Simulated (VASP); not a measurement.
# GaH6 (Pm-3m) in VASP: relaxation of cell and atoms with PBE

Aim: the relaxation of cell and atoms of GaH6 with PBE.

All numbers are computed with VASP 6.6.1; they aren't measurements. Logs are shortened: lines on timing, memory, paths and dates and some standing lists are left out, and cuts for length are marked.

### 1 The cell of the first run

It takes space group Pm-3m (No. 221, cubic). Conventional cell: a = 3.925 Å, b = 3.925 Å, c = 3.925 Å, α = 90.00°, β = 90.00°, γ = 90.00°. Ga (site symmetry m-3m) has 24 H at 2.88 Å and 6 Ga at 3.93 Å within 4.0 Å. H (site symmetry 4mm) has 5 H at 1.55 to 1.68 Å within 2.1 Å.

The cell was generated, and may not be a known phase.

### 2 Relaxation of cell and atoms, PBE

INCAR

```
ALGO     = Normal         # electronic algorithm
EDIFF    = 1E-7           # SCF threshold, eV
EDIFFG   = -0.04          # ionic threshold
ENCUT    = 1230           # plane-wave cutoff, eV
GGA      = PE             # functional
GGA_COMPAT= F            
IBRION   = 2              # ionic algorithm
ISIF     = 3              # what is computed and relaxed
ISMEAR   = 0              # smearing method
LASPH    = T              # aspherical terms in the spheres
LCHARG   = F              # write CHGCAR
LREAL    = F              # projectors in reciprocal space
LWAVE    = F              # write WAVECAR
NELM     = 120            # most SCF steps
NELMIN   = 4            
NSW      = 90             # ionic steps
PREC     = Accurate       # precision mode
SIGMA    = 0.1            # smearing width, eV
```

KPOINTS

```
k-points
0
Gamma
  4 4 4
```

POSCAR

```
GaH6
1.0
    3.9250345000      0.0000000000      0.0000000000
    0.0000000000      3.9250345000      0.0000000000
    0.0000000000      0.0000000000      3.9250345000
Ga H
1 6
Direct
    0.0000000000      0.0000000000      0.0000000000
    0.1975000100      0.5000000000      0.5000000000
    0.5000000000      0.1975000100      0.5000000000
    0.8024999900      0.5000000000      0.5000000000
    0.5000000000      0.8024999900      0.5000000000
    0.5000000000      0.5000000000      0.1975000100
    0.5000000000      0.5000000000      0.8024999900
```

Potentials or basis: VASP PAW PBE potentials, release 64 (Ga_d, H_h).

Command:

```bash
> cat potpaw_PBE.64/Ga_d/POTCAR potpaw_PBE.64/H_h/POTCAR > POTCAR
> mpirun -np 1 vasp_std > vasp.out
```

OUTCAR:

```text
EDIFF = 1E-7
   EDIFFG = -0.04
   ENCUT = 1230
   GGA = PE
   IBRION = 2
   ISIF = 3
   ISMEAR = 0
   LASPH = T
   LREAL = F
   NELM = 120
   NELMIN = 4
   NSW = 90
   PREC = Accurate

 ion  position               nearest neighbor table
   1  0.000  0.000  0.000-
   2  0.198  0.500  0.500-
   3  0.500  0.198  0.500-
   4  0.802  0.500  0.500-
   5  0.500  0.802  0.500-
   6  0.500  0.500  0.198-
   7  0.500  0.500  0.802-

  LATTYP: Found a simple cubic cell.
 ALAT       =     3.9250345000

  Lattice vectors:

 A1 = (   3.9250345000,   0.0000000000,   0.0000000000)
 A2 = (   0.0000000000,   3.9250345000,   0.0000000000)
 A3 = (   0.0000000000,   0.0000000000,   3.9250345000)

Analysis of symmetry for initial positions (statically):
=====================================================================
 Subroutine PRICEL returns:
 Original cell was already a primitive cell.

 Routine SETGRP: Setting up the symmetry group for a
 simple cubic supercell.

 Subroutine GETGRP returns: Found 48 space group operations
 (whereof 48 operations were pure point group operations)
 out of a pool of 48 trial point group operations.

The static configuration has the point symmetry O_h .

Analysis of symmetry for dynamics (positions and initial velocities):
=====================================================================
 Subroutine PRICEL returns:
 Original cell was already a primitive cell.

 Routine SETGRP: Setting up the symmetry group for a
 simple cubic supercell.

 Subroutine GETGRP returns: Found 48 space group operations
 (whereof 48 operations were pure point group operations)
 out of a pool of 48 trial point group operations.

The dynamic configuration has the point symmetry O_h .

 Subroutine INISYM returns: Found 48 space group operations
 (whereof 48 operations are pure point group operations),
 and found     1 'primitive' translations

----------------------------------------------------------------------------------------

                                     Primitive cell

  volume of cell :      60.4687

  direct lattice vectors                    reciprocal lattice vectors
     3.925034500  0.000000000  0.000000000     0.254774831  0.000000000  0.000000000
     0.000000000  3.925034500  0.000000000     0.000000000  0.254774831  0.000000000
     0.000000000  0.000000000  3.925034500     0.000000000  0.000000000  0.254774831

  length of vectors
     3.925034500  3.925034500  3.925034500     0.254774831  0.254774831  0.254774831

  position of ions in fractional coordinates (direct lattice)
     0.000000000  0.000000000  0.000000000
     0.197500010  0.500000000  0.500000000
     0.500000000  0.197500010  0.500000000
     0.802499990  0.500000000  0.500000000
     0.500000000  0.802499990  0.500000000
     0.500000000  0.500000000  0.197500010
     0.500000000  0.500000000  0.802499990

  ion indices of the primitive-cell ions
   primitive index   ion index
                 1           1
                 2           2
                 3           3
                 4           4
                 5           5
                 6           6
                 7           7

----------------------------------------------------------------------------------------

 KPOINTS: k-points

Automatic generation of k-mesh.
 Grid dimensions read from file:
 generate k-points for:    4    4    4

 Generating k-lattice:

  Cartesian coordinates                     Fractional coordinates (reciprocal lattice)
     0.063693708  0.000000000  0.000000000     0.250000000  0.000000000  0.000000000
     0.000000000  0.063693708  0.000000000     0.000000000  0.250000000  0.000000000
     0.000000000  0.000000000  0.063693708     0.000000000  0.000000000  0.250000000

  Length of vectors
     0.063693708  0.063693708  0.063693708

  Shift w.r.t. Gamma in fractional coordinates (k-lattice)
     0.000000000  0.000000000  0.000000000

 Subroutine IBZKPT returns following result:
 ===========================================

 Found     10 irreducible k-points:

 Following reciprocal coordinates:
            Coordinates               Weight
  0.000000  0.000000  0.000000      1.000000
  0.250000  0.000000  0.000000      6.000000
  0.500000  0.000000  0.000000      3.000000
  0.250000  0.250000  0.000000     12.000000
  0.500000  0.250000  0.000000     12.000000
  0.500000  0.500000  0.000000      3.000000
  0.250000  0.250000  0.250000      8.000000
  0.500000  0.250000  0.250000     12.000000
  0.500000  0.500000  0.250000      6.000000
  0.500000  0.500000  0.500000      1.000000
   k-points           NKPTS =     10   k-points in BZ     NKDIM =     10   number of bands    NBANDS=     13
   number of dos      NEDOS =    301   number of ions     NIONS =      7
   total plane-waves  NPLWV = 110592
   dimension x,y,z NGX =    48 NGY =   48 NGZ =   48
   dimension x,y,z NGXF=    96 NGYF=   96 NGZF=   96
   ions per type =               1   6
   NGX,Y,Z   is equivalent  to a cutoff of  20.33, 20.33, 20.33 a.u.
   NGXF,Y,Z  is equivalent  to a cutoff of  40.66, 40.66, 40.66 a.u.
 SYSTEM =  unknown system
   PREC   = accura    normal or accurate (medium, high low for compatibility)
   ISTART =      0    job   : 0-new  1-cont  2-samecut
   ICHARG =      2    charge: 1-file 2-atom 10-const
   ISPIN  =      1    spin polarized calculation?
   LNONCOLLINEAR =      F non collinear calculations
   LSORBIT =      F    spin-orbit coupling
   LASPH  =      T    aspherical Exc in radial PAW
   ENCUT  = 1230.0 eV  90.40 Ry    9.51 a.u.  11.22 11.22 11.22*2*pi/ulx,y,z
   NELM   =    120;   NELMIN=  4; NELMDL= -5     # of ELM steps
   EDIFF  = 0.1E-06   stopping-criterion for ELM
   LREAL  =      F    real-space projection
   EDIFFG = -.4E-01   stopping-criterion for IOM
   NSW    =     90    number of steps for IOM
   IBRION =      2    ionic relax: 0-MD 1-quasi-New 2-CG
   NFREE  =      1    steps in history (QN), initial steepest desc. (CG)
   ISIF   =      3    stress and relaxation
   ISYM   =      2    0-nonsym 1-usesym 2-fastsym
   POTIM  = 0.5000    time-step for ionic-motion
   TEBEG  =    0.0;   TEEND  =   0.0 temperature during run
   PSTRESS=    0.0 pullay stress
   NELECT =      19.0000    total number of electrons
   NUPDOWN=      -1.0000    fix difference up-down
   EMIN   =  10.00;   EMAX   =-10.00  energy-range for DOS
   EFERMI =   0.00;   METHOD = LEGACY
   ISMEAR =     0;   SIGMA  =   0.10  broadening in eV -4-tet -1-fermi 0-gaus
   EFERMI_NEDOS =   21; number of points for ismear=-14 and -15
   IALGO  =     38    algorithm
   IMIX   =      4    mixing-type and parameters
     AMIX     =   0.40;   BMIX     =  1.00
     AMIX_MAG =   1.60;   BMIX_MAG =  1.00
  volume/ion in A,a.u.               =       8.64        58.29
  Fermi-wavevector in a.u.,A,eV,Ry     =   1.112968  2.103204 16.853497  1.238697
  Thomas-Fermi vector in A             =   2.249548
   LORBIT       =      0    0 simple, 1 ext, 2 COOP (PROOUT), +10 PAW based schemes
   GGA     = PE    functional components
   LHFCALC =     F    Hartree Fock is set to
   AEXX    =    0.0000 exact exchange contribution
   IVDW    =     0    specifies the selected vdW correction
   LEPSILON=     F    determine dielectric tensor
   LRPA    =     F    only Hartree local field effects (RPA)
 conjugate gradient relaxation of ions
 non-spin polarized calculation
 Gauss-broadening in eV      SIGMA  =   0.10
  energy-cutoff  :     1230.00
  volume of cell :       60.47
 maximum number of plane-waves:      5940
 NGX is ok and might be reduce to    48
   NGX = 23   NGY = 23   NGZ = 23

--------------------------------------- Ionic step        1  -------------------------------------------

 number of electron      19.0000001 magnetization

 Free energy of the ion-electron system (eV)
  ---------------------------------------------------
  ext. energy  EPLUGINS =         0.00000000
  ---------------------------------------------------
  free energy    TOTEN  =       -16.31227871 eV

  energy without entropy =      -16.30514653  energy(sigma->0) =      -16.30871262

------------------------ aborting loop because EDIFF is reached ----------------------------------------

  FORCE on cell =-STRESS in cart. coord.  units (eV):
  Direction    XX          YY          ZZ          XY          YZ          ZX
  --------------------------------------------------------------------------------------
  -------------------------------------------------------------------------------------
  Total       -3.8217512     -3.8217512     -3.8217512      0.0000000      0.0000000     -0.0000000
  in kB     -101.2610801   -101.2610801   -101.2610801      0.0000000      0.0000000     -0.0000000
  external PRESSURE =    -101.2610801 kB  Pullay stress =       0.0000000 kB
[... 428 lines left out ...]
 k-point    10 :       0.5000    0.5000    0.5000
  band No.  band energies     occupation
      1     -11.0471      2.00000
      2     -11.0471      2.00000
      3     -11.0471      2.00000
      4     -10.8716      2.00000
      5     -10.8716      2.00000
      6      -3.7778      2.00000
      7      -3.7778      2.00000
      8      -3.7778      2.00000
      9       1.3203      2.00000
     10       1.4094      2.00000
     11       3.0859      2.00000
     12       3.0859      2.00000
     13       3.0859      2.00000

[... ionic steps 4 to 18 ...]

--------------------------------------- Ionic step       19  -------------------------------------------

 number of electron      18.9999996 magnetization

------------------------ aborting loop because EDIFF is reached ----------------------------------------

  FORCE on cell =-STRESS in cart. coord.  units (eV):
  Direction    XX          YY          ZZ          XY          YZ          ZX
  --------------------------------------------------------------------------------------
  -------------------------------------------------------------------------------------
  Total        0.0919669      0.0919669      0.0919669      0.0000000      0.0000000      0.0000000
  in kB        1.5754634      1.5754634      1.5754634      0.0000000      0.0000000      0.0000000
  external PRESSURE =       1.5754634 kB  Pullay stress =       0.0000000 kB
[... 67 lines left out ...]
  energy  without entropy=      -20.7234605351  energy(sigma->0) =      -20.73401308

--------------------------------------- Ionic step       21  -------------------------------------------

 number of electron      18.9999996 magnetization

 Free energy of the ion-electron system (eV)
  ---------------------------------------------------
  ext. energy  EPLUGINS =         0.00000000
  ---------------------------------------------------
  free energy    TOTEN  =       -20.74479318 eV

  energy without entropy =      -20.72359919  energy(sigma->0) =      -20.73419619

 E-fermi :   0.7613     XC(G=0):  -6.8649

 val. band max:        0.7339334780   @ k =   0.5000   0.2500   0.2500
 cond. band min:       0.8890712708   @ k =   0.5000   0.5000   0.0000
 fundamental gap:      0.1551377929
 Fermi energy:         0.7612641148

 k-point     1 :       0.0000    0.0000    0.0000
  band No.  band energies     occupation
      1     -15.4729      2.00000
      2     -15.4729      2.00000
      3     -15.4686      2.00000
      4     -15.4686      2.00000
      5     -15.4686      2.00000
      6      -9.2652      2.00000
      7      -6.9468      2.00000
      8      -6.9468      2.00000
      9      -4.5128      2.00000
     10       1.2286      0.00000
     11       1.2286      0.00000
     12       1.2286      0.00000
[... 177 lines left out ...]
  FREE ENERGIE OF THE ION-ELECTRON SYSTEM (eV)
  ---------------------------------------------------
  free  energy   TOTEN  =       -20.7447931812 eV

  energy  without entropy=      -20.7235991949  energy(sigma->0) =      -20.73419619

 reached required accuracy - stopping structural energy minimisation
```

It took 7.5 min on 1 thread of Intel Xeon Platinum 8259CL at 2.50GHz (Skylake/Cascade Lake), shared host; peak memory 0.38 GiB.

Results:

| Quantity | Value |
| --- | --- |
| Free energy | -20.7448 eV |
| Relaxed volume | 13.35 Å³/atom |
| Relaxed cell | a = 4.538 Å, b = 4.538 Å, c = 4.538 Å, α = 90.00°, β = 90.00°, γ = 90.00° |
| Space group after relaxing (to 0.1 Å) | Pm-3m (No. 221) |
| Pressure after relaxing | 0.3 GPa |
| Largest force after relaxing | 0.009 eV/Å |

Forces on the atoms (eV/Å):
```
Ga   0.000  0.000  0.000
H   -0.009  0.000  0.000
H    0.000 -0.009  0.000
H    0.009  0.000  0.000
H    0.000  0.009  0.000
H    0.000  0.000 -0.009
H    0.000  0.000  0.009
```

Final structure:
```cif
data_structure
_symmetry_space_group_name_H-M 'P 1'
_symmetry_Int_Tables_number 1
_cell_length_a 4.5376
_cell_length_b 4.5376
_cell_length_c 4.5376
_cell_angle_alpha 90.000
_cell_angle_beta 90.000
_cell_angle_gamma 90.000
_cell_volume 93.43
loop_
_atom_site_label
_atom_site_type_symbol
_atom_site_fract_x
_atom_site_fract_y
_atom_site_fract_z
_atom_site_occupancy
Ga1 Ga 0.00000 0.00000 0.00000 1
H1 H 0.08327 0.50000 0.50000 1
H2 H 0.50000 0.08327 0.50000 1
H3 H 0.91673 0.50000 0.50000 1
H4 H 0.50000 0.91673 0.50000 1
H5 H 0.50000 0.50000 0.08327 1
H6 H 0.50000 0.50000 0.91673 1
```

Caveat: the k points lie up to 0.35 Å⁻¹ apart in the final cell; the volume moved by over 15 % at a fixed basis, so the end points are rough; the highest band isn't always empty, so the run may have too few bands.

Follow-up:

There is a warning in the output of the VASP run above:

```
Your highest band is occupied at some k-points! Unless you are
performing a calculation for an insulator or semiconductor, without
unoccupied bands, you have included TOO FEW BANDS!! Please increase
the parameter NBANDS in file INCAR to ensure that the highest band
is unoccupied at all k-points. It is always recommended to include
a few unoccupied bands to accelerate the convergence of
molecular-dynamics runs (even for insulators or semiconductors),
since the presence of unoccupied bands improves wavefunction
prediction and helps to suppress 'band-crossings'.
```

With 13 bands the highest one wasn't always empty. A run without an empty band can't tell whether further states should be occupied, and if they should, its results are off.

The run was repeated with this line in the INCAR, and nothing else changed:

```
NBANDS = 19
```

The warning no longer appears.

|  | first run | second run |
| --- | --- | --- |
| energy per atom, σ → 0 (eV) | -2.9620 | -2.9621 |
| relaxed volume per atom (Å³) | 13.35 | 13.42 |
| relaxed length of the first cell vector (Å) | 4.538 | 4.546 |

The relaxed cell differs a little between the runs, which may also reflect where each relaxation stopped.

Both runs used VASP 6.6.1, the later one in a build with local bug fixes that don't change this comparison. The second took 6.4 min on one core of an Intel Xeon 6975P-C, on a shared host.
